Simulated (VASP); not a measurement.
**PtS2 under strain**

How do the gap and the pressure of PtS2 answer to a change of volume or shape? All runs use LDA. Left out of this account: 1 further run (fields: a reference on another mesh). The start is a cell from a database of measured crystal structures.

Method: LDA; plane waves and PAW (Pt, S), in VASP 6.6.1.

## 1. Set-up

It takes space group P-3m1 (No. 164, trigonal). Conventional cell: a = 3.543 Å, b = 3.543 Å, c = 5.039 Å, α = 90.00°, β = 90.00°, γ = 120.00°. Pt has 6 S at 2.34 Å nearest. S has 3 Pt at 2.34 Å nearest. Farther neighbours and most contacts between anions are not listed.

Structure file:

```cif
data_structure
_symmetry_space_group_name_H-M 'P 1'
_symmetry_Int_Tables_number 1
_cell_length_a 3.5432
_cell_length_b 3.5432
_cell_length_c 5.0388
_cell_angle_alpha 90.000
_cell_angle_beta 90.000
_cell_angle_gamma 120.000
_cell_volume 54.78
loop_
_atom_site_label
_atom_site_type_symbol
_atom_site_fract_x
_atom_site_fract_y
_atom_site_fract_z
_atom_site_occupancy
Pt1 Pt 0.00000 0.00000 0.00000 1
S2 S 0.33333 0.66667 0.22700 1
S3 S 0.66667 0.33333 0.77300 1
```

## 2. Bands, cell as listed

Levels along the symmetry lines show where the bands peak and cross; KPOINTS_OPT computes them in the converged potential. LDA, the lowest rung, knows the local density alone.

Contents of INCAR:

```
SYSTEM = PtS2
PREC = Accurate
ENCUT = 400
EDIFF = 1E-06
NELM = 100
ISMEAR = -1
SIGMA = 0.05
LREAL = .FALSE.
ALGO = Normal
GGA = CA
NBANDS = 24
LASPH = .TRUE.
LORBIT = 11
LWAVE = .FALSE.
LCHARG = .FALSE.
KPAR = 4
```

Contents of POSCAR:

```
PtS2
1.0
    3.5432000000      0.0000000000      0.0000000000
   -1.7716000000      3.0685012107      0.0000000000
    0.0000000000      0.0000000000      5.0388000000
Pt S
1 2
Direct
    0.0000000000      0.0000000000      0.0000000000
    0.3333333333      0.6666666667      0.2270000000
    0.6666666667      0.3333333333      0.7730000000
```

Contents of KPOINTS:

```
Automatic mesh
0
Gamma
8 8 5
0 0 0
```

Contents of KPOINTS_OPT:

```
Line mode
16
Line-mode
Reciprocal
  0.00000000   0.00000000   0.00000000 GAMMA
  0.50000000   0.00000000   0.00000000 M

  0.50000000   0.00000000   0.00000000 M
  0.33333333   0.33333333   0.00000000 K

  0.33333333   0.33333333   0.00000000 K
  0.00000000   0.00000000   0.00000000 GAMMA

  0.00000000   0.00000000   0.00000000 GAMMA
  0.00000000   0.00000000   0.50000000 A

  0.00000000   0.00000000   0.50000000 A
  0.50000000   0.00000000   0.50000000 L

  0.50000000   0.00000000   0.50000000 L
  0.33333333   0.33333333   0.50000000 H

  0.33333333   0.33333333   0.50000000 H
  0.00000000   0.00000000   0.50000000 A

  0.50000000   0.00000000   0.50000000 L
  0.50000000   0.00000000   0.00000000 M

  0.33333333   0.33333333   0.00000000 K
  0.33333333   0.33333333   0.50000000 H
```

Potentials, in the order of the species: Pt and S (LDA family, release 64).

On the command line:

```sh
$ mpirun -np 4 vasp_std
```

Output:

```text
[banner, memory and clock lines left out]
running    4 mpi-ranks, on    1 nodes
 distrk:  each k-point on    1 cores,    4 groups
 distr:  one band on    1 cores,    1 groups

 POSCAR found type information on POSCAR PtS
 POSCAR found :  2 types and       3 ions
 LDA part: xc-table for (Slater(with rela. corr.)+CA(PZ))
 , standard interpolation
 POSCAR, INCAR and KPOINTS ok, starting setup
 FFT: planning ... GRIDC
 FFT: planning ... GRID_SOFT
 FFT: planning ... GRID
 WAVECAR not read
 entering main loop
       N       E                     dE             d eps       ncg     rms          rms(c)
DAV:   1     0.854368463458E+02    0.85437E+02   -0.84562E+03  1976   0.655E+02
DAV:   2    -0.154993345572E+02   -0.10094E+03   -0.95847E+02  2392   0.165E+02
DAV:   3    -0.195002349876E+02   -0.40009E+01   -0.39780E+01  2440   0.317E+01
DAV:   4    -0.195368439745E+02   -0.36609E-01   -0.36604E-01  2256   0.347E+00
DAV:   5    -0.195374036737E+02   -0.55970E-03   -0.55969E-03  2496   0.421E-01    0.201E+01
DAV:   6    -0.183857789099E+02    0.11516E+01   -0.40149E+00  2064   0.178E+01    0.122E+01
DAV:   7    -0.181661837992E+02    0.21960E+00   -0.81494E-01  1984   0.772E+00    0.609E+00
DAV:   8    -0.181245834033E+02    0.41600E-01   -0.50317E-02  2488   0.158E+00    0.878E-01
DAV:   9    -0.181229616057E+02    0.16218E-02   -0.46221E-03  2200   0.479E-01    0.206E-01
DAV:  10    -0.181229889606E+02   -0.27355E-04   -0.43082E-04  2512   0.115E-01    0.928E-02
DAV:  11    -0.181229916094E+02   -0.26488E-05   -0.24899E-05  2288   0.434E-02    0.290E-02
DAV:  12    -0.181229912297E+02    0.37972E-06   -0.37956E-06  2448   0.159E-02
   1 F= -.18122991E+02 E0= -.18122984E+02  d E =-.147209E-04
 Start KPOINTS_OPT (optional k-point list driver)
k-point batch [1-40\144]
       N       E                     dE             ncg
DAV:   1     0.475011378718E+04   -0.16580E+05     1960
DAV:   2     0.815396589774E+03   -0.39347E+04     2392
DAV:   3     0.673982331456E+03   -0.14141E+03     2456
DAV:   4     0.672523653021E+03   -0.14587E+01     2344
DAV:   5     0.672495404890E+03   -0.28248E-01     2504
DAV:   6     0.672494675520E+03   -0.72937E-03     2376
DAV:   7     0.672494654413E+03   -0.21107E-04     2464
DAV:   8     0.672494653862E+03   -0.55065E-06     1872
[...]
k-point batch [121-144\144]
       N       E                     dE             ncg
DAV:   1     0.114309499528E+05   -0.14792E+05     1168
DAV:   2     0.905020818375E+04   -0.23807E+04     1464
DAV:   3     0.896436629359E+04   -0.85842E+02     1400
DAV:   4     0.896344151947E+04   -0.92477E+00     1456
DAV:   5     0.896342302963E+04   -0.18490E-01     1480
DAV:   6     0.896342255186E+04   -0.47777E-03     1472
DAV:   7     0.896342253832E+04   -0.13539E-04     1472
DAV:   8     0.896342253798E+04   -0.34411E-06     1144
```

Wall time 29 s (4 MPI ranks of AMD EPYC 7R43, shared host); peak memory 0.56 GiB; 1.8 min of CPU time.

Lines that name or quote the potential files are left out of all logs, and their timing lines are given in words.

OUTCAR, selected parts (step 2):

```text
ion  position               nearest neighbor table
   1  0.000  0.000  0.000-   2 2.34   3 2.34   3 2.34   2 2.34   3 2.34   2 2.34
   2  0.333  0.667  0.227-   1 2.34   1 2.34   1 2.34
   3  0.667  0.333  0.773-   1 2.34   1 2.34   1 2.34

  LATTYP: Found a hexagonal cell.
 ALAT       =     3.5432000000
 C/A-ratio  =     1.4221043125

 Subroutine GETGRP returns: Found 12 space group operations
 (whereof 12 operations were pure point group operations)

The static configuration has the point symmetry D_3d.

 Found     40 irreducible k-points:

   k-points           NKPTS =     40   k-points in BZ     NKDIM =     40   number of bands    NBANDS=     24

   dimension x,y,z NGX =    24 NGY =   24 NGZ =   36
   dimension x,y,z NGXF=    48 NGYF=   48 NGZF=   72

   ENCUT  =  400.0 eV  29.40 Ry    5.42 a.u.   5.78  5.78  8.22*2*pi/ulx,y,z

   NELECT =      22.0000    total number of electrons

 k-points in reciprocal lattice and weights: Automatic mesh
   0.00000000  0.00000000  0.00000000       0.003
   0.12500000  0.00000000  0.00000000       0.019
   0.25000000  0.00000000  0.00000000       0.019
   0.37500000  0.00000000  0.00000000       0.019
   0.50000000  0.00000000  0.00000000       0.009
   0.12500000  0.12500000  0.00000000       0.019
   0.25000000  0.12500000  0.00000000       0.038
   0.37500000  0.12500000  0.00000000       0.038
   0.25000000  0.25000000  0.00000000       0.019
[...]
0.25000000  0.25000000  0.40000000       0.038
   0.37500000  0.25000000  0.40000000       0.038

 average (electrostatic) potential at core
       1 -68.6038       2 -85.8763       3 -85.8763

 E-fermi :   7.0152

 k-point     1 :       0.0000    0.0000    0.0000
  band No.  band energies     occupation
    ...
      7       2.5888      2.00000
      8       4.8029      2.00000
      9       5.4729      2.00000
     10       5.4729      2.00000
     11       6.4771      1.99996
     12       9.0304      0.00000
     13       9.0304      0.00000
     14      11.2489      0.00000
     15      12.1316      0.00000
     16      14.4426      0.00000
    ...

 k-point     2 :       0.1250    0.0000    0.0000
  band No.  band energies     occupation
    ...
      7       2.4399      2.00000
      8       4.2292      2.00000
      9       5.4262      2.00000
     10       5.4695      2.00000
     11       6.5710      1.99972
     12       8.2743      0.00000
     13       8.8846      0.00000
     14      12.1409      0.00000
     15      12.8867      0.00000
     16      14.1036      0.00000
    ...

 k-point     3 :       0.2500    0.0000    0.0000
  band No.  band energies     occupation
    ...
      7       2.2510      2.00000
      8       3.5472      2.00000
      9       5.0895      2.00000
     10       5.0965      2.00000
     11       5.9256      2.00000
     12       8.0782      0.00000
     13       8.9130      0.00000
     14      12.0303      0.00000
     15      14.1498      0.00000
     16      15.0594      0.00000
    ...

  Total        1.2492704      1.2492704      1.1270253      0.0000000      0.0000000      0.0000000
  in kB       36.5357431     36.5357431     32.9606050      0.0000000      0.0000000      0.0000000
  external PRESSURE =      35.3440304 kB  Pullay stress =       0.0000000 kB

  energy-cutoff  :      400.00
  volume of cell :       54.78
      direct lattice vectors                 reciprocal lattice vectors
     3.543200000  0.000000000  0.000000000     0.282230752  0.162946001  0.000000000
    -1.771600000  3.068501211  0.000000000     0.000000000  0.325892001  0.000000000
     0.000000000  0.000000000  5.038800000     0.000000000  0.000000000  0.198459951

 POSITION                                       TOTAL-FORCE (eV/Angst)
 -----------------------------------------------------------------------------------
      0.00000      0.00000      0.00000         0.000000      0.000000     -0.000000
     -0.00000      2.04567      1.14381        -0.000000      0.000000      0.805024
      1.77160      1.02283      3.89499         0.000000     -0.000000     -0.805024
 -----------------------------------------------------------------------------------
    total drift:                                0.000000     -0.000000     -0.000000

  FREE ENERGIE OF THE ION-ELECTRON SYSTEM (eV)
  ---------------------------------------------------
  free  energy   TOTEN  =       -18.1229912297 eV

  energy  without entropy=      -18.1229765088  energy(sigma->0) =      -18.12298387

 total charge
# of ion       s       p       d       tot
------------------------------------------
    1        0.733   0.867   8.047   9.646
    2        1.358   2.289   0.000   3.647
    3        1.358   2.289   0.000   3.647
--------------------------------------------------
tot          3.450   5.444   8.047  16.940

[... 3 further parts left out ...]
```

Spin-orbit coupling is off here; with elements this heavy it splits and shifts levels by tenths of an eV or more. At this level the cell is under a pressure of 3.5 GPa, so at these settings it is away from equilibrium.

This step gave:

| Quantity | Value |
| --- | --- |
| SCF cycles | 12 |
| electrons | 22 |
| bands | 24 |
| irreducible k-points | 40 |
| symmetry operations | 12 |
| free energy (TOTEN) | -18.12 eV |
| Fermi energy | 7.015 eV |
| pressure | 3.534 GPa |
| metallic | no |
| least gap on mesh and path | 0.8514 eV |
| least direct gap on mesh and path | 0.8996 eV |
| valence top at k | 0.08889, 0.08889, 0 |
| conduction bottom at k | 0, 0.25, 0.2 |
| least direct gap at k | 0, 0.25, 0.2 |

Electronic bands along the path, in eV, zero at the valence-band top; v1 is the highest filled band, c1 the lowest empty one:

| point | v4 | v3 | v2 | v1 | c1 | c2 | c3 | c4 |
| --- | --- | --- | --- | --- | --- | --- | --- | --- |
| Γ | -1.78 | -1.11 | -1.11 | -0.11 | 2.45 | 2.45 | 4.67 | 5.55 |
| 0.47 of the way | -2.98 | -1.42 | -1.40 | -0.52 | 1.47 | 2.30 | 5.52 | 7.42 |
| M | -3.32 | -3.23 | -3.02 | -2.34 | 1.73 | 2.84 | 5.45 | 6.40 |
| 0.47 of the way | -3.36 | -3.12 | -2.46 | -1.40 | 1.43 | 1.83 | 5.60 | 7.44 |
| K | -3.68 | -2.68 | -1.47 | -1.47 | 0.97 | 0.97 | 5.60 | 7.93 |
| 0.47 of the way | -3.19 | -2.09 | -1.79 | -0.25 | 1.26 | 1.97 | 6.09 | 7.30 |
| Γ | -1.78 | -1.11 | -1.11 | -0.11 | 2.45 | 2.45 | 4.67 | 5.55 |
| 0.53 of the way | -2.07 | -1.22 | -1.22 | -0.61 | 2.71 | 2.71 | 4.92 | 6.52 |
| A | -2.54 | -1.30 | -1.30 | -0.87 | 2.93 | 2.93 | 5.37 | 7.22 |
| 0.47 of the way | -2.87 | -1.32 | -1.26 | -0.69 | 1.13 | 2.04 | 5.56 | 7.20 |
| L | -3.27 | -3.08 | -2.73 | -1.33 | 2.07 | 2.32 | 5.30 | 5.36 |
| 0.47 of the way | -3.36 | -3.33 | -1.97 | -1.63 | 1.89 | 2.44 | 5.89 | 6.26 |
| H | -3.59 | -3.54 | -1.87 | -1.87 | 2.21 | 2.21 | 7.24 | 7.70 |
| 0.53 of the way | -3.00 | -1.36 | -1.19 | -0.91 | 0.94 | 1.86 | 6.42 | 6.97 |
| A | -2.54 | -1.30 | -1.30 | -0.87 | 2.93 | 2.93 | 5.37 | 7.22 |
| jump to L | -3.27 | -3.08 | -2.73 | -1.33 | 2.07 | 2.32 | 5.30 | 5.36 |
| 0.53 of the way | -3.27 | -3.24 | -2.84 | -1.92 | 2.10 | 2.47 | 4.93 | 6.03 |
| M | -3.32 | -3.23 | -3.02 | -2.34 | 1.73 | 2.84 | 5.45 | 6.40 |
| jump to K | -3.68 | -2.68 | -1.47 | -1.47 | 0.97 | 0.97 | 5.60 | 7.93 |
| 0.53 of the way | -3.66 | -3.13 | -1.72 | -1.72 | 1.64 | 1.64 | 6.42 | 7.86 |
| H | -3.59 | -3.54 | -1.87 | -1.87 | 2.21 | 2.21 | 7.24 | 7.70 |

Of the projections kept (Pt, S), the largest for each band there; the rest of the weight can lie on other orbitals:

| point | v4 | v3 | v2 | v1 | c1 | c2 | c3 | c4 |
| --- | --- | --- | --- | --- | --- | --- | --- | --- |
| Γ | Pt 0.82 | S 0.87 | S 0.87 | S 1.00 | S 0.55 | S 0.55 | Pt 0.55 | S 0.59 |
| M | Pt 1.00 | Pt 0.98 | S 0.88 | Pt 0.72 | Pt 0.58 | S 0.58 | Pt 0.70 | Pt 0.66 |
| K | Pt 1.00 | S 0.74 | Pt 0.63 | Pt 0.63 | Pt 0.61 | Pt 0.61 | Pt 0.77 | Pt 0.50 |
| Γ | Pt 0.82 | S 0.87 | S 0.87 | S 1.00 | S 0.55 | S 0.55 | Pt 0.55 | S 0.59 |
| A | S 0.99 | S 0.88 | S 0.88 | Pt 0.60 | S 0.56 | S 0.56 | Pt 0.73 | S 0.52 |
| L | Pt 0.98 | S 0.74 | Pt 0.82 | S 0.88 | S 0.53 | Pt 0.51 | Pt 0.61 | S 0.58 |

Force by atom:

| atom | x (eV/Å) | y (eV/Å) | z (eV/Å) | size |
| --- | --- | --- | --- | --- |
| Pt1 | 0.000 | 0.000 | 0.000 | 0.000 |
| S2 | 0.000 | 0.000 | 0.805 | 0.805 |
| S3 | 0.000 | 0.000 | -0.805 | 0.805 |

The gap is 0.85 eV, indirect.

## Rerun: a gap that belongs to the k points

The gap of the band run in step 2 is read on an 8×8×5 mesh and some extra points. That only samples the bands. Where the band edges lie between the points the gap comes out too wide, and bands that touch or cross can seem to have a gap. VASP doesn't warn of that.

Below, "first run" is the band run in step 2. The reruns are single points on the cell at which that run ended, with a narrow smearing, on meshes that are multiples of six and so hold the zone's halves and thirds. KPOINTS_OPT then adds 5×5×5 grids round the band edges found so far. The grids follow the edges, and get three times finer whenever they enclose them. Changes from the first run's INCAR to the rerun's:

```diff
-ISMEAR = -1
+ISMEAR = 0
-SIGMA = 0.05
+SIGMA = 0.01
```

The rerun's KPOINTS:

```
Automatic mesh
0
Gamma
18 18 12
0 0 0
```

The runs side by side:

| run | k mesh | extra k points | gap (eV) | direct gap (eV) | wall time |
| --- | --- | --- | --- | --- | --- |
| first run | 8×8×5 | 144 | 0.851 | 0.900 | 29 s on 4 ranks |
| the same again | 8×8×5 | 144 | 0.851 | 0.900 | 32 s on 4 ranks |
| test | 12×12×12 | 0 | 0.701 | 0.849 | 34 s on 4 ranks |
| test | 18×18×12 | 0 | 0.615 | 0.857 | 37 s on 4 ranks |
| test | 18×18×12 | 250 | 0.605 | 0.849 | 55 s on 4 ranks |
| test | 18×18×12 | 375 | 0.591 | 0.832 | 100 s on 4 ranks |
| test | 18×18×12 | 375 | 0.590 | 0.831 | 98 s on 4 ranks |
| rerun | 18×18×12 | 375 | 0.590 | 0.831 | 53 s on 4 ranks |

The last two rows agree within 0.001 eV, so the tabulated values have converged to about that. The first run was on 4 MPI ranks of AMD EPYC 7R43 (Zen 3), shared host. The later ones used another build of VASP 6.6.1, on AMD EPYC (Zen 3 and Zen 4) in virtual machines on shared hosts, so their times compare only roughly.

The gap is 0.590 eV, where the first sampling gave 0.851 eV. The valence top lies at (-0.001, 0.177, 0.157) and the conduction bottom at (-0.001, 0.285, 0.279), so the gap is indirect, 241 meV below the smallest direct one found. That replaces what is said above of this gap's size, kind and place. The search is local, so a pocket that none of the meshes came near could still be missed. Any other gap in this study is an upper bound in the same way, and wasn't redone in this section.

(Continued in part 2 of 4.)

[Lines on the potential files, build, host, timing and source positions are cut from VASP's logs without a mark.]

[Logs are printed without paths, hosts, clocks, repeated set-up lines and the standing remarks that a program may print on its own settings, such as how far it seeks lower states.]

[Hosts, paths, dates, database ids (printed as entryN), source tags and the programs' standing remarks are cut or masked in the printed files.]

[In band tables of VASP the shares of atoms and orbitals are scaled to a sum of 1 inside the atoms' spheres.]
